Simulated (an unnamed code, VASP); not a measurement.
# MoS2 in two plane-wave programs

Aim: how closely do two programs agree when they are given the same cell, functional and k mesh? The cell is taken from a series of runs on this material, whose earlier steps may have relaxed, scaled, displaced or heated it; both programs get it as it stands.

Method: plane waves, with VASP 6.6.1 beside it; PBEsol, in the unnamed code.

### Step 1. The starting structure

The cell holds 3 atoms: 1 Mo and 2 S. Cell: a = 3.112 Å, b = 3.206 Å, c = 29.504 Å, α = 90.0°, β = 90.0°, γ = 119.0°. Vacuum lies along c.

As a file:

```
Mo S
1.0
     3.11204    0.00000    0.00000
    -1.55602    2.80291    0.00000
     0.00000    0.00000   29.50400
Mo S
1 2
Direct
  0.00000 0.00000 0.33894
  0.32884 0.65768 0.39217
  0.67116 0.34232 0.28570
```

### Step 2. VASP: zone-centre phonons, PBEsol, pair 1

Second derivatives magnify differences that forces hide, and they need a tight electronic threshold.

Lines of VASP's logs that name or quote its potential files are left out.

INCAR

```
SYSTEM = MoS2
PREC = Accurate
ENCUT = 500
EDIFF = 1E-08
NELM = 120
ISMEAR = 1
SIGMA = 0.2
LREAL = .FALSE.
ALGO = Normal
GGA = PS
NBANDS = 19
LASPH = .TRUE.
LORBIT = 11
LWAVE = .FALSE.
LCHARG = .FALSE.
ISIF = 2
LDIPOL = .TRUE.
IDIPOL = 3
DIPOL = 0.5 0.5 0.339
LVHAR = .TRUE.
IBRION = 8
GGA_COMPAT = .FALSE.
NELMDL = -8
KPAR = 2
```

POSCAR

```
MoS2
1.0
    3.1120395930      0.0000000000      0.0000000000
   -1.5560197965      2.8029095591      0.0000000000
    0.0000000000      0.0000000000     29.5040000000
Mo S
1 2
Direct
    0.0000000000      0.0000000000      0.3389370933
    0.3288410570      0.6576821140      0.3921741988
    0.6711589430      0.3423178860      0.2856999878
```

KPOINTS

```
Automatic mesh
0
Gamma
15 15 1
0 0 0
```

PAW data sets: Mo_sv and S (PBE family, release 64).

On the command line:

```console
$ mpirun -np 2 vasp_std
```

Numbers of over 12 decimals in the logs are rounded to 6 here.

What it wrote:

```text
[banner, memory and clock lines left out]
running    2 mpi-ranks, on    1 nodes
 distrk:  each k-point on    1 cores,    2 groups
 distr:  one band on    1 cores,    1 groups

 POSCAR found type information on POSCAR MoS
 POSCAR found :  2 types and       3 ions
|                                                                             |
|               ----> ADVICE to this user running VASP <----                  |
|                                                                             |
|     You enforced a specific xc type in the INCAR file but a different       |
|     [... a line on the potential file left out ...]
|     I HOPE YOU KNOW WHAT YOU ARE DOING!                                     |
|                                                                             |

 LDA part: xc-table for (Slater+PW92), standard interpolation
 POSCAR, INCAR and KPOINTS ok, starting setup
 FFT: planning ... GRIDC
 FFT: planning ... GRID_SOFT
 FFT: planning ... GRID
 WAVECAR not read
 entering main loop
       N       E                     dE             d eps       ncg     rms          rms(c)
DAV:   1     0.147390367229E+03    0.14739E+03   -0.12693E+04  3432   0.999E+02
DAV:   2    -0.109678687457E+02   -0.15836E+03   -0.15507E+03  3433   0.213E+02
DAV:   3    -0.239597974555E+02   -0.12992E+02   -0.12884E+02  3302   0.566E+01
DAV:   4    -0.241365757516E+02   -0.17678E+00   -0.17516E+00  3319   0.727E+00
DAV:   5    -0.241401302713E+02   -0.35545E-02   -0.35535E-02  3304   0.100E+00
DAV:   6    -0.241402554483E+02   -0.12518E-03   -0.12517E-03  3348   0.171E-01
DAV:   7    -0.241402616829E+02   -0.62346E-05   -0.62344E-05  3357   0.339E-02
DAV:   8    -0.241402620122E+02   -0.32928E-06   -0.32949E-06  3351   0.724E-03    0.242E+01
DAV:   9    -0.231243287125E+02    0.10159E+01   -0.15226E+01  2522   0.219E+01    0.941E+00
DAV:  10    -0.230093281574E+02    0.11500E+00   -0.11359E+01  2555   0.173E+01    0.690E+00
DAV:  11    -0.225343271602E+02    0.47500E+00   -0.24297E+00  2554   0.848E+00    0.170E+00
DAV:  12    -0.225410310782E+02   -0.67039E-02   -0.10118E-01  2994   0.184E+00    0.101E+00
DAV:  13    -0.225322687159E+02    0.87624E-02   -0.54543E-02  2721   0.131E+00    0.166E-01
DAV:  14    -0.225319658853E+02    0.30283E-03   -0.18503E-03  2860   0.266E-01    0.747E-02
[...]
DAV:  23    -0.225322443501E+02   -0.96998E-05   -0.25690E-07  2725   0.128E-03    0.380E-04
DAV:  24    -0.225322497752E+02   -0.54251E-05   -0.17638E-07  2923   0.140E-03    0.597E-04
DAV:  25    -0.225322514722E+02   -0.16970E-05   -0.30040E-08  2719   0.698E-04    0.241E-04
DAV:  26    -0.225322524004E+02   -0.92826E-06   -0.13016E-08  2500   0.300E-04    0.134E-04
DAV:  27    -0.225322525951E+02   -0.19470E-06   -0.20894E-10  2155   0.115E-04    0.630E-05
DAV:  28    -0.225322526950E+02   -0.99875E-07   -0.22207E-11  1959   0.883E-05    0.463E-05
DAV:  29    -0.225322527134E+02   -0.18375E-07    0.58112E-10  1872   0.442E-05    0.793E-06
DAV:  30    -0.225322527156E+02   -0.22783E-08    0.66705E-10  1549   0.186E-05
   1 F= -.22532253E+02 E0= -.22531760E+02  d E =-.147815E-02
 Linear response reoptimize wavefunctions to high precision
DAV:   1    -0.225322527177E+02   -0.20254E-08    0.67265E-10  1817   0.162E-05
DAV:   2    -0.225322527177E+02   -0.23647E-10    0.68305E-10  1591   0.476E-06
 Linear response DOF=           6
 Linear response progress:
  Degree of freedom:   1/  6
       N       E                     dE             d eps       ncg     rms          rms(c)
RMM:   1    -0.769107625995E+00   -0.76911E+00    0.36138E+00  2636   0.205E+01
RMM:   2    -0.566827027891E+00    0.20228E+00   -0.27944E-01  3654   0.365E+00    0.137E-01
RMM:   3    -0.566400542516E+00    0.42649E-03   -0.62751E-03  4807   0.509E-01    0.708E-02
RMM:   4    -0.565394401360E+00    0.10061E-02   -0.63872E-04  5305   0.162E-01    0.263E-02
RMM:   5    -0.565190581446E+00    0.20382E-03   -0.99955E-05  5617   0.520E-02    0.683E-03
RMM:   6    -0.565228108210E+00   -0.37527E-04   -0.17717E-05  5176   0.173E-02    0.346E-03
RMM:   7    -0.565241841024E+00   -0.13733E-04   -0.26053E-06  5163   0.757E-03    0.157E-03
[...]
RMM:   8    -0.573035418240E+00   -0.11253E-04   -0.32051E-06  5167   0.433E-03    0.943E-04
RMM:   9    -0.573041128419E+00   -0.57102E-05   -0.29405E-07  5234   0.195E-03    0.126E-04
RMM:  10    -0.573041985096E+00   -0.85668E-06    0.52145E-08  5795   0.901E-04    0.693E-05
RMM:  11    -0.573043044976E+00   -0.10599E-05   -0.13207E-06  5485   0.466E-04    0.227E-05
RMM:  12    -0.573043561388E+00   -0.51641E-06   -0.34702E-07  5499   0.271E-04    0.799E-06
RMM:  13    -0.573043635343E+00   -0.73955E-07    0.13182E-07  5736   0.157E-04    0.585E-06
RMM:  14    -0.573043836362E+00   -0.20102E-06   -0.10103E-07  5218   0.107E-04    0.231E-06
RMM:  15    -0.573043827653E+00    0.87093E-08   -0.12480E-07  5580   0.640E-05    0.271E-06
RMM:  16    -0.573043923891E+00   -0.96238E-07   -0.10556E-07  4985   0.499E-05    0.903E-07
RMM:  17    -0.573043925734E+00   -0.18433E-08   -0.38850E-08  5386   0.338E-05    0.787E-07
 first order change of Fermi-energy  -0.83830E-02
 force on displaced ion       1 direction 2 :   0.000  -5.237   0.869
 Linear response progress:
  Degree of freedom:   3/  6
[...]
RMM:  21    -0.719757846049E+00    0.10852E-06    0.12749E-07  4705   0.558E-05    0.299E-06
RMM:  22    -0.719758026801E+00   -0.18075E-06    0.10426E-07  4593   0.322E-05    0.326E-06
RMM:  23    -0.719758294251E+00   -0.26745E-06    0.51328E-08  4572   0.271E-05    0.245E-06
RMM:  24    -0.719758705509E+00   -0.41126E-06    0.14379E-07  4466   0.256E-05    0.129E-06
RMM:  25    -0.719758831550E+00   -0.12604E-06    0.83440E-08  4401   0.203E-05    0.455E-07
RMM:  26    -0.719758862655E+00   -0.31106E-07    0.40182E-08  4513   0.182E-05    0.341E-07
RMM:  27    -0.719758864448E+00   -0.17928E-08    0.14379E-07  3766   0.167E-05    0.173E-07
RMM:  28    -0.719758866067E+00   -0.16191E-08    0.92234E-08  3598   0.167E-05    0.487E-08
 first order change of Fermi-energy   0.23358E+00
 force on displaced ion       1 direction 3 :  -0.000   0.943 -55.874
 Linear response progress:
  Degree of freedom:   4/  6
       N       E                     dE             d eps       ncg     rms          rms(c)
RMM:   1    -0.103679443934E+00   -0.10368E+00   -0.12300E-01 10627   0.175E+00
RMM:   2    -0.905496182481E-01    0.13130E-01   -0.11956E-02  7210   0.550E-01    0.117E-01
RMM:   3    -0.909708590745E-01   -0.42124E-03   -0.57552E-04  7111   0.124E-01    0.649E-02
RMM:   4    -0.912666677134E-01   -0.29581E-03   -0.10790E-04  7347   0.520E-02    0.125E-02
RMM:   5    -0.912457699752E-01    0.20898E-04   -0.35377E-06  7677   0.121E-02    0.574E-03
RMM:   6    -0.912269126623E-01    0.18857E-04   -0.38367E-07  7188   0.463E-03    0.250E-03
RMM:   7    -0.912284838992E-01   -0.15712E-05    0.14658E-08  7149   0.200E-03    0.146E-03
RMM:   8    -0.912365802165E-01   -0.80963E-05   -0.35758E-08  7082   0.120E-03    0.399E-04
RMM:   9    -0.912363104736E-01    0.26974E-06    0.64765E-08  8234   0.311E-04    0.159E-04
RMM:  10    -0.912359044929E-01    0.40598E-06   -0.71154E-09  7712   0.734E-05    0.768E-05
RMM:  11    -0.912355483985E-01    0.35609E-06   -0.33260E-08  7842   0.633E-05    0.104E-05
RMM:  12    -0.912356593481E-01   -0.11095E-06   -0.21137E-08  7924   0.284E-05    0.477E-06
RMM:  13    -0.912356704413E-01   -0.11093E-07   -0.10804E-08  7943   0.185E-05    0.159E-06
RMM:  14    -0.912356649924E-01    0.54488E-08   -0.23287E-08  6948   0.152E-05    0.776E-07
 first order change of Fermi-energy  -0.31934E-02
 force on displaced ion       2 direction 1 :  -6.078   0.075   0.003
 Linear response progress:
  Degree of freedom:   5/  6
       N       E                     dE             d eps       ncg     rms          rms(c)
RMM:   1    -0.106574705686E+00   -0.10657E+00   -0.12904E-01  6008   0.177E+00
RMM:   2    -0.925589268209E-01    0.14016E-01   -0.12751E-02  4073   0.565E-01    0.124E-01
RMM:   3    -0.929702533472E-01   -0.41133E-03   -0.57338E-04  4033   0.130E-01    0.685E-02
RMM:   4    -0.932616012093E-01   -0.29135E-03   -0.10086E-04  4173   0.564E-02    0.175E-02
RMM:   5    -0.932606998738E-01    0.90134E-06   -0.14532E-05  4061   0.211E-02    0.120E-02
RMM:   6    -0.932410393552E-01    0.19661E-04   -0.26731E-06  3962   0.111E-02    0.370E-03
RMM:   7    -0.932358824617E-01    0.51569E-05   -0.37606E-07  4510   0.385E-03    0.188E-03
RMM:   8    -0.932388254909E-01   -0.29430E-05   -0.10274E-07  4271   0.893E-04    0.103E-03
RMM:   9    -0.932446384472E-01   -0.58130E-05    0.26547E-07  4068   0.956E-04    0.134E-04
RMM:  10    -0.932442633534E-01    0.37509E-06    0.59171E-08  4554   0.232E-04    0.642E-05
RMM:  11    -0.932437143781E-01    0.54898E-06   -0.29480E-08  4223   0.889E-05    0.215E-05
RMM:  12    -0.932438418319E-01   -0.12745E-06   -0.45275E-08  4553   0.424E-05    0.705E-06
RMM:  13    -0.932438729761E-01   -0.31144E-07    0.15664E-08  4290   0.293E-05    0.364E-06
RMM:  14    -0.932438624485E-01    0.10528E-07   -0.43706E-08  4268   0.264E-05    0.297E-06
RMM:  15    -0.932438503670E-01    0.12082E-07    0.83494E-09  4439   0.289E-05    0.111E-06
RMM:  16    -0.932438558367E-01   -0.54697E-08   -0.66601E-08  4022   0.193E-05    0.824E-07
 first order change of Fermi-energy   0.72976E-01
 force on displaced ion       2 direction 2 :  -0.000  -5.276   0.331
 Linear response progress:
  Degree of freedom:   6/  6
       N       E                     dE             d eps       ncg     rms          rms(c)
RMM:   1    -0.213681765045E+00   -0.21368E+00   -0.30732E-01  6326   0.233E+00
RMM:   2    -0.153281273293E+00    0.60400E-01   -0.25143E-02  4141   0.831E-01    0.420E-01
RMM:   3    -0.149431851549E+00    0.38494E-02   -0.22667E-02  4280   0.503E-01    0.319E-01
RMM:   4    -0.147084078621E+00    0.23478E-02   -0.22685E-03  3712   0.207E-01    0.152E-01
RMM:   5    -0.147305003304E+00   -0.22092E-03   -0.30603E-04  3866   0.861E-02    0.640E-02
RMM:   6    -0.147537540684E+00   -0.23254E-03   -0.10548E-04  3860   0.590E-02    0.322E-02
RMM:   7    -0.147547390665E+00   -0.98500E-05   -0.23911E-05  3897   0.310E-02    0.118E-02
RMM:   8    -0.147652950911E+00   -0.10556E-03   -0.46041E-06  4362   0.105E-02    0.293E-03
RMM:   9    -0.147674096889E+00   -0.21146E-04   -0.36326E-07  4113   0.259E-03    0.213E-03
RMM:  10    -0.147746964275E+00   -0.72867E-04   -0.24946E-06  3993   0.455E-03    0.958E-04
RMM:  11    -0.147767500086E+00   -0.20536E-04   -0.34014E-07  4066   0.187E-03    0.747E-04
RMM:  12    -0.147786395829E+00   -0.18896E-04   -0.73880E-07  4284   0.207E-03    0.330E-04
RMM:  13    -0.147784643293E+00    0.17525E-05    0.89216E-07  4158   0.496E-04    0.200E-04
RMM:  14    -0.147786111873E+00   -0.14686E-05   -0.95399E-08  4531   0.109E-03    0.978E-05
[...]
RMM:  19    -0.147779617831E+00    0.41915E-06    0.11894E-07  4436   0.564E-05    0.491E-06
RMM:  20    -0.147779531202E+00    0.86629E-07    0.15795E-07  4239   0.340E-05    0.250E-06
RMM:  21    -0.147779563285E+00   -0.32083E-07    0.11937E-07  4214   0.211E-05    0.119E-06
RMM:  22    -0.147779627866E+00   -0.64581E-07    0.13805E-07  3927   0.196E-05    0.101E-06
RMM:  23    -0.147779715501E+00   -0.87635E-07    0.16817E-07  3773   0.168E-05    0.100E-06
RMM:  24    -0.147779793221E+00   -0.77720E-07    0.62686E-08  3882   0.158E-05    0.471E-07
RMM:  25    -0.147779817076E+00   -0.23855E-07    0.12646E-07  3796   0.150E-05    0.332E-07
RMM:  26    -0.147779819060E+00   -0.19836E-08    0.11543E-07  3138   0.142E-05    0.998E-08
 first order change of Fermi-energy  -0.30138E+00
 force on displaced ion       2 direction 3 :  -0.000   0.326  -6.172
 Linear response finished
```

From OUTCAR (step 2):

```text
ion  position               nearest neighbor table
   1  0.000  0.000  0.339-   3 2.41   3 2.41   2 2.41   2 2.41   3 2.42   2 2.42
   2  0.329  0.658  0.392-   1 2.41   1 2.41   1 2.42
   3  0.671  0.342  0.286-   1 2.41   1 2.41   1 2.42

  LATTYP: Found a base centered orthorhombic cell.
 ALAT       =     3.1120395930
 B/A-ratio  =     1.8013328400
 C/A-ratio  =     9.4805991757

 Subroutine GETGRP returns: Found  4 space group operations
 (whereof  2 operations were pure point group operations)

The static configuration has the point symmetry C_1h.
 The point group associated with its full space group is C_2h.

 Found     64 irreducible k-points:

   k-points           NKPTS =     64   k-points in BZ     NKDIM =     64   number of bands    NBANDS=     19

   dimension x,y,z NGX =    24 NGY =   24 NGZ =  216
   dimension x,y,z NGXF=    48 NGYF=   48 NGZF=  432

   ENCUT  =  500.0 eV  36.75 Ry    6.06 a.u.   5.67  5.85 53.79*2*pi/ulx,y,z

   NELECT =      26.0000    total number of electrons

 k-points in reciprocal lattice and weights: Automatic mesh
   0.00000000  0.00000000  0.00000000       0.004
   0.06666667  0.00000000  0.00000000       0.018
   0.13333333 -0.00000000  0.00000000       0.018
   0.20000000  0.00000000  0.00000000       0.018
   0.26666667 -0.00000000  0.00000000       0.018
   0.33333333  0.00000000  0.00000000       0.018
   0.40000000  0.00000000  0.00000000       0.018
   0.46666667  0.00000000  0.00000000       0.018
   0.00000000  0.06666667  0.00000000       0.009
[...]
0.00000000  0.46666667  0.00000000       0.009
   0.06666667  0.46666667  0.00000000       0.009

 dipolmoment           0.000000      0.000000      0.000000 electrons x Angstroem

 average (electrostatic) potential at core
       1 -84.7183       2 -94.5683       3 -94.5683

  Total        0.2800067     -1.8503218     -0.0099027      0.0000000      0.0014549      0.0000000
  in kB        1.7431870    -11.5192114     -0.0616496      0.0000000      0.0090575      0.0000000
  external PRESSURE =      -3.2792247 kB  Pullay stress =       0.0000000 kB

  energy-cutoff  :      500.00
  volume of cell :      257.36
      direct lattice vectors                 reciprocal lattice vectors
     3.112039593  0.000000000  0.000000000     0.321332673  0.178386063  0.000000000
    -1.556019796  2.802909559  0.000000000     0.000000000  0.356772125  0.000000000
     0.000000000  0.000000000 29.504000000     0.000000000  0.000000000  0.033893709

 POSITION                                       TOTAL-FORCE (eV/Angst)
 -----------------------------------------------------------------------------------
      0.00000      0.00000     10.00000         0.000000      0.000000      0.000000
      0.00000      1.84342     11.57071         0.000000      0.000467      0.004193
      1.55602      0.95949      8.42929        -0.000000     -0.000467     -0.004193
 -----------------------------------------------------------------------------------
    total drift:                                0.000000      0.000000      0.000010

 Eigenvectors and eigenvalues of the dynamical matrix
 ----------------------------------------------------

   1 f  =   13.201636 THz    82.948326 2PiTHz  440.359181 cm-1    54.597555 meV
             X         Y         Z           dx          dy          dz
      0.000000  0.000000 10.000000    -0.000000   -0.022387    0.926456
      0.000000  1.843423 11.570708    -0.000000    0.019832   -0.264945
      1.556020  0.959486  8.429292     0.000000    0.019832   -0.264945

   2 f  =   10.709990 THz    67.292854 2PiTHz  357.246823 cm-1    44.292941 meV
             X         Y         Z           dx          dy          dz
      0.000000  0.000000 10.000000    -0.000000    0.000000   -0.000000
      0.000000  1.843423 11.570708    -0.000000    0.020860   -0.706799
      1.556020  0.959486  8.429292     0.000000   -0.020860    0.706799

   3 f  =    7.843053 THz    49.279353 2PiTHz  261.616073 cm-1    32.436244 meV
             X         Y         Z           dx          dy          dz
      0.000000  0.000000 10.000000    -0.000000    0.000000   -0.000000
      0.000000  1.843423 11.570708    -0.707107    0.000000    0.000000
      1.556020  0.959486  8.429292     0.707107   -0.000000   -0.000000

   4 f  =    7.802483 THz    49.024445 2PiTHz  260.262811 cm-1    32.268461 meV
             X         Y         Z           dx          dy          dz
      0.000000  0.000000 10.000000    -0.000000    0.000000   -0.000000
      0.000000  1.843423 11.570708     0.000000    0.706799    0.020860
      1.556020  0.959486  8.429292    -0.000000   -0.706799   -0.020860

   5 f  =    7.211122 THz    45.308815 2PiTHz  240.537136 cm-1    29.822791 meV
             X         Y         Z           dx          dy          dz
      0.000000  0.000000 10.000000    -0.633461    0.000000   -0.000000
      0.000000  1.843423 11.570708     0.547141   -0.000000    0.000000
      1.556020  0.959486  8.429292     0.547141    0.000000    0.000000

   6 f  =    5.722136 THz    35.953242 2PiTHz  190.869918 cm-1    23.664843 meV
             X         Y         Z           dx          dy          dz
      0.000000  0.000000 10.000000    -0.000000   -0.636671   -0.044903
      0.000000  1.843423 11.570708    -0.000000    0.544242   -0.010873
      1.556020  0.959486  8.429292     0.000000    0.544242   -0.010873

   7 f/i=    0.004622 THz     0.029038 2PiTHz    0.154157 cm-1     0.019113 meV
             X         Y         Z           dx          dy          dz
      0.000000  0.000000 10.000000    -0.773775    0.000000   -0.000000
      0.000000  1.843423 11.570708    -0.447925    0.000000   -0.000000
      1.556020  0.959486  8.429292    -0.447925    0.000000   -0.000000

   8 f/i=    0.032489 THz     0.204136 2PiTHz    1.083727 cm-1     0.134365 meV
             X         Y         Z           dx          dy          dz
      0.000000  0.000000 10.000000    -0.000000   -0.770578    0.001002
      0.000000  1.843423 11.570708    -0.000000   -0.450670    0.000573
      1.556020  0.959486  8.429292    -0.000000   -0.450670    0.000573

   9 f/i=    7.240019 THz    45.490382 2PiTHz  241.501042 cm-1    29.942300 meV
             X         Y         Z           dx          dy          dz
      0.000000  0.000000 10.000000    -0.000000    0.018936   -0.373714
      0.000000  1.843423 11.570708    -0.000000   -0.017437   -0.655504
      1.556020  0.959486  8.429292    -0.000000   -0.017437   -0.655504

 ELASTIC MODULI CONTR FROM IONIC RELAXATION (kBar)
 Direction    XX          YY          ZZ          XY          YZ          ZX
 --------------------------------------------------------------------------------
 XX        -202.1557   -126.7565   -279.9320     -0.0000    106.4916      0.0000
 YY        -126.7565   -199.1389   -283.8585     -0.0000    -89.0361      0.0000
 ZZ        -279.9320   -283.8585   -485.7126     -0.0000      6.4001      0.0000
 XY          -0.0000     -0.0000     -0.0000    -42.6349     -0.0000     95.2244
 YZ         106.4916    -89.0361      6.4001     -0.0000   -258.9765      0.0000
 ZX           0.0000      0.0000      0.0000     95.2244      0.0000   -212.6826
 --------------------------------------------------------------------------------

 vacuum level on the upper side and lower side of the slab         2.657         2.657
```

This run has no spin polarisation, so a moment on Mo, if there is one, isn't seen. Energies printed during the response cycles are not total energies of the cell. The PAW data sets were made with PBE, which is usual practice but a small mismatch for other functionals.

### Rerun: the dipole correction in a response run

The input of VASP's phonon run in step 2 combines linear response (IBRION = 8) with the dipole correction (LDIPOL). VASP doesn't warn of that, but in this version the combination can spoil the modes that move atoms along the normal. The modes show it: a free slab can be moved in any direction at no cost, so three of them must be zero, yet only two lie within 10 cm⁻¹ of zero.

The rerun leaves the dipole correction out. Changes to INCAR:

```diff
-LDIPOL = .TRUE.
-IDIPOL = 3
-DIPOL = 0.5 0.5 0.339
-LVHAR = .TRUE.
-KPAR = 2
+KPAR = 16
```

KPAR shares the k points among the ranks. Before and after:

| run | LDIPOL |
| --- | --- |
| first run | on |
| rerun | off |
| finite displacements | on |

The modes in cm⁻¹, with imaginary ones negative and each column sorted, so that a row need not be the same vibration throughout:

| no. | first run | rerun | finite displacements |
| --- | --- | --- | --- |
| 1 | -241.5 | -1.3 | -0.4 |
| 2 | -1.1 | -0.2 | -0.2 |
| 3 | -0.2 | -0.1 | 0.0 |
| 4 | 190.9 | 190.3 | 189.5 |
| 5 | 240.5 | 240.5 | 240.1 |
| 6 | 260.3 | 260.3 | 259.1 |
| 7 | 261.6 | 261.6 | 261.3 |
| 8 | 357.2 | 356.9 | 356.9 |
| 9 | 440.4 | 402.7 | 402.4 |

Finite displacements (IBRION = 6) are an independent check, and do work with the dipole correction. Row by row, the rerun and that check differ by at most 1.2 cm⁻¹. The first run was on 2 MPI ranks of Intel Xeon Platinum 8488C (Sapphire Rapids), shared host. The new runs used another build of VASP 6.6.1, on 16 MPI ranks of AMD EPYC (Zen 4) in a virtual machine, shared host.

Row by row, the first run and the rerun differ most at no. 1 (-241.5 against -1.3 cm⁻¹) and no. 9 (440.4 against 402.7 cm⁻¹). These values supersede the first ones. Other numbers and conclusions above still rest on the first settings, and may be off too.

(Part 1 of 2 ends here.)

[Lines on the potential files, build, host, timing and source positions are cut from VASP's logs without a mark.]

[Logs are printed without paths, hosts, clocks, repeated set-up lines and the standing remarks that a program may print on its own settings, such as how far it seeks lower states.]

[Hosts, paths, dates, database ids (printed as entryN), source tags and the programs' standing remarks are cut or masked in the printed files.]

[VASP runs that did not converge can be left out without a line of their own.]
